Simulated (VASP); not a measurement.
Crystal: MgSnO2.

```
Mg Sn O
1.0
     7.72106   -0.05031   -0.01208
    -0.02515    3.86552   -0.04803
    -0.00809   -0.06432    5.28754
Mg Sn O
2 2 4
Cartesian
  7.6341 3.7435 4.8660
  3.9766 0.0177 4.6579
  1.8698 1.8205 0.9524
  5.7953 1.9033 1.2223
  1.9359 -0.0123 0.0018
  5.8721 -0.0715 5.0600
  7.6630 1.6414 5.2531
  3.7836 1.7213 5.2529
```

The cell was built by a generator and needn't be a form met in nature.

* Program: VASP 6.6.1
* Task: relaxation of cell and atoms
* Functional: PBE
* Potentials or basis: VASP PAW PBE potentials, release 64 (Mg, Sn_d, O)
* Cutoff: 520 eV
* k mesh: 3 × 5 × 4
* Occupations: gaussian, width 0.05 eV
* Spin: no spin polarisation

At the start: pressure 3.9 GPa; volume 19.72 Å³/atom.

Problem. How do energy, volume and symmetry change on relaxing?

Solution. Over 21 steps the energy falls by 192.1 meV/atom and the volume is 19.84 Å³/atom (+0.6 %); space group Pm (No. 6, to 0.05 Å).

Step by step:
| step | energy change (eV) | largest force (eV/Å) | pressure (GPa) | volume (Å³) |
| --- | --- | --- | --- | --- |
| 1 | 0.0000 | 3.7180 | 3.86 | 157.78 |
| 2 | -0.9784 | 1.6132 | -4.17 | 168.68 |
| 3 | -1.1222 | 1.7248 | -2.99 | 165.11 |
| 4 | -1.4355 | 0.8615 | 0.39 | 158.09 |
| 5 | -1.4406 | 0.8887 | 0.93 | 157.18 |
| 6 | -1.5150 | 0.3504 | -0.06 | 158.25 |
| 7 | -1.5157 | 0.3850 | -0.07 | 158.36 |
| 8 | -1.5277 | 0.1494 | -0.11 | 158.27 |
| 9 | -1.5295 | 0.1628 | -0.09 | 158.23 |
| 10 | -1.5328 | 0.0834 | 0.16 | 157.93 |
| 11 | -1.5332 | 0.0835 | 0.24 | 157.81 |
| 12 | -1.5348 | 0.0514 | -0.06 | 158.45 |
| 13 | -1.5348 | 0.0562 | -0.15 | 158.55 |
| 14 | -1.5356 | 0.0608 | -0.08 | 158.51 |
| 15 | -1.5357 | 0.0660 | -0.05 | 158.49 |
| 16 | -1.5362 | 0.0448 | 0.10 | 158.30 |
| 17 | -1.5362 | 0.0453 | 0.06 | 158.29 |
| 18 | -1.5362 | 0.0472 | 0.14 | 158.25 |
| 19 | -1.5365 | 0.0375 | 0.06 | 158.41 |
| 20 | -1.5367 | 0.0391 | 0.00 | 158.58 |
| 21 | -1.5371 | 0.0276 | -0.06 | 158.69 |

Final structure:
```
Mg Sn O
1.0
     7.83827   -0.00073    0.09172
     0.00005    3.87661   -0.00945
     0.06084   -0.01340    5.22314
Mg Sn O
2 2 4
Cartesian
  0.0747 3.8321 4.7458
  3.9938 3.8290 4.7270
  1.9807 1.9089 1.0914
  5.8547 1.9076 1.1310
  2.0335 3.8318 5.1901
  5.9430 3.8306 5.2279
  0.0070 1.9082 0.0239
  3.9854 1.8921 5.2157
```

Timing: the PBE cell relaxation behind this (8 atoms in its input) needed 6.1 min (wall time) on 4 MPI ranks of AMD EPYC 7R13 (Zen 3). Command: `mpirun -np 4 vasp_std > vasp.out`. The host was shared, so the time is rough.

A closer look at the VASP input:

The output of the VASP run above holds a warning:

```
You have a (more or less) 'small supercell' and for smaller cells
it is recommended to use the reciprocal-space projection scheme!
The real-space optimization is not efficient for small cells and it
is also less accurate ...
Therefore, set LREAL=.FALSE. in the INCAR file.
```

LREAL = Auto evaluates the projectors on a real-space grid. That approximation is meant to save time in large cells, and LREAL = .FALSE. avoids its error.

So the calculation was run again with this line in the INCAR, all else as before:

```
LREAL = .FALSE.
```

The warning no longer appears.

|  | first run | second run |
| --- | --- | --- |
| energy per atom, σ → 0 (eV) | -5.5853 | -5.6602 |
| relaxed volume per atom (Å³) | 19.84 | 17.39 |
| gap on the k mesh (eV) | 1.70 | 1.87 |

The two relaxations end in noticeably different cells, so the difference may come largely from reaching another minimum, and not from the setting alone. The second run's values belong to that other cell.

Both runs used VASP 6.6.1, the later one in a build with local bug fixes that don't change this comparison. The second took 68 min on one core of an Intel Xeon Platinum 8259CL, on a shared host.
